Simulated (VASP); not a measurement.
MgS (Niningerite):

```xyz
2
Lattice="0.0000 2.5485 2.5485 2.5485 0.0000 2.5485 2.5485 2.5485 0.0000" Properties=species:S:1:pos:R:3 pbc="T T T"
S     2.5485    2.5485    2.5485
Mg    0.0000    0.0000    0.0000
```

Base run:

| Property | Result |
| --- | --- |
| Program | VASP 6.6.1 |
| Functional | LDA |
| Potentials or basis | VASP PAW LDA potentials, release 64 (S, Mg_sv) |
| Cutoff | 600 eV |
| k mesh | 9 × 9 × 9 |
| Occupations | fermi-dirac, width 0.05 eV |
| Spin | no spin polarisation |

Its results: band gap on the k mesh 2.86 eV, indirect (least direct gap 4.02 eV); pressure 1.6 GPa.

Q: The run is repeated on the same cell with these changes: potentials or basis from VASP PAW LDA potentials, release 64 (S, Mg_sv) to VASP PAW LDA potentials, release 64 (S, Mg); cutoff from 600 eV to 520 eV; further incar settings from ALGO = Normal; EDIFF = 1e-06; NBANDS = 15 to ALGO = Normal; EDIFF = 1e-06; NBANDS = 11; valence electrons from 16 to 8. What comes out?

A: Band gap on the k mesh 2.82 eV, indirect (least direct gap 4.00 eV); pressure 1.0 GPa.

Caveats: the cutoff is under 1.25 times the usual one of these potentials, so pressure, stress and relaxed cells hold a basis-set (Pulay) error (some runs).

A k mesh can miss the band edges.

A closer look at the VASP input:

A setting needs another look in one of the VASP runs behind these results (MgS, LDA, 9×9×9 mesh, Mg_sv). ENCUT = 600 eV leaves little margin over the default cutoff (ENMAX) of the Mg_sv potential. An incomplete basis shows most in the stress, where it acts as a false pressure (Pulay stress), and so also in a relaxed cell. The usual choice for stresses is about 1.3 times the largest ENMAX.

The run was repeated with this line in the INCAR, and nothing else changed:

```
ENCUT = 650
```

|  | first run | second run |
| --- | --- | --- |
| pressure (GPa) | 1.65 | 1.50 |
| gap on the k mesh (eV) | 2.86 | 2.85 |

Here the changes are small in absolute terms, which could only be known by checking.

Both runs used VASP 6.6.1, the later one in a build with local bug fixes that don't change this comparison. The second took 7.4 s on one core of an Intel Xeon 6975P-C, on a shared host.

The runs were launched with `mpirun -np 1 vasp_std > vasp.out`.
